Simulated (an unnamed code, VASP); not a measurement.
## One calculation of Si, two programs

The input INCAR:

```
SYSTEM = Si
PREC = Accurate
ENCUT = 600
EDIFF = 1E-7
ISMEAR = -1
SIGMA = 0.1
LREAL = .FALSE.
LASPH = .TRUE.
NELM = 60
ALGO = Normal
ISIF = 3
LWAVE = .FALSE.
LCHARG = .FALSE.
GGA = B5
ALDAX = 1.0
AGGAX = 1.0
AGGAC = 1.0
ALDAC = 0.0
IBRION = 2
NSW = 80
EDIFFG = -0.01
```

Contents of KPOINTS:

```
regular mesh
0
G
  13 13 4
  0 0 0
```

Contents of POSCAR:

```
Si
1.0
    2.7691764586      0.0000000000      0.0000000000
   -1.3845882293      2.3981771607      0.0000000000
    0.0000000000      0.0000000000      9.0441303138
Si
4
Direct
    0.0000000000      0.0000000000      0.0000000000
    0.0000000000      0.0000000000      0.5000000000
    0.3333333333      0.6666666667      0.2500000000
    0.6666666667      0.3333333333      0.7500000000
```

Input for the unnamed code:

```yaml
crystal:
  lattice:
    - [2.7691764586, 0.0, 0.0]
    - [-1.3845882293, 2.3981771607, 0.0]
    - [0.0, 0.0, 9.0441303138]
  atoms:
    - { symbol: Si, position: [0.0, 0.0, 0.0] }
    - { symbol: Si, position: [0.0, 0.0, 0.5] }
    - { symbol: Si, position: [0.3333333333, 0.6666666667, 0.25] }
    - { symbol: Si, position: [0.6666666667, 0.3333333333, 0.75] }
hamiltonian:
  xc: blyp
  pseudopotentials:
    kind: paw
    paw:
      Si: "pseudopotentials/Si.paw"
basis:
  ecutwfc: 420
  fft_grid_basis: typed
kpoints:
  mp_grid: { grid: [13, 13, 4], shift: [0, 0, 0] }
magnetization:
  spin_polarized: false
scf:
  occupations: { method: fermi_dirac, width: 0.1 }
relax:
  max_steps: 60
  f_tol: 0.01
  cell: {}
```

Alike in both runs: task relaxation of cell and atoms; functional BLYP; k mesh 13 × 13 × 4; occupations fermi-dirac, width 0.1 eV; no spin polarisation.

|  | VASP | unnamed code |
| --- | --- | --- |
| version | VASP 6.6.1 | unnamed code |
| potentials or method | VASP PAW PBE potentials, release 64 (Si), cutoff 600 eV | plane waves (420 eV) with PAW, scalar-relativistic |
| valence electrons in the cell | 16 | 16 |

The unnamed code gave:

| Item | Value |
| --- | --- |
| relaxed volume (Å³/atom) | 16.46 |
| relaxed length of the cell vector where the two differ most in proportion (Å) | 9.451 |

Estimate VASP's values.

relaxed volume (Å³/atom): 16.57; relaxed length of the cell vector where the two differ most in proportion (Å): 9.475.

VASP's potentials were made for PBE, not for BLYP.

Noted on VASP's run: too few bands were computed for a metal, which may touch its energy and stress.

Checking the settings:

The output of the VASP run above holds a warning:

```
Your highest band is occupied at some k-points! Unless you are
performing a calculation for an insulator or semiconductor, without
unoccupied bands, you have included TOO FEW BANDS!! Please increase
the parameter NBANDS in file INCAR to ensure that the highest band
is unoccupied at all k-points. It is always recommended to include
a few unoccupied bands to accelerate the convergence of
molecular-dynamics runs (even for insulators or semiconductors),
since the presence of unoccupied bands improves wavefunction
prediction and helps to suppress 'band-crossings'.
```

With 12 bands the highest one wasn't always empty. A run without an empty band can't tell whether further states should be occupied, and if they should, its results are off.

So the calculation was run again with this line in the INCAR, all else as before:

```
NBANDS = 18
```

The warning no longer appears.

|  | first run | second run |
| --- | --- | --- |
| relaxed volume per atom (Å³) | 16.57 | 16.57 |
| relaxed length of the third cell vector (Å) | 9.475 | 9.475 |

Here the values hardly move, which could only be known by checking.

Both runs used VASP 6.6.1, the later one in a build with local bug fixes.
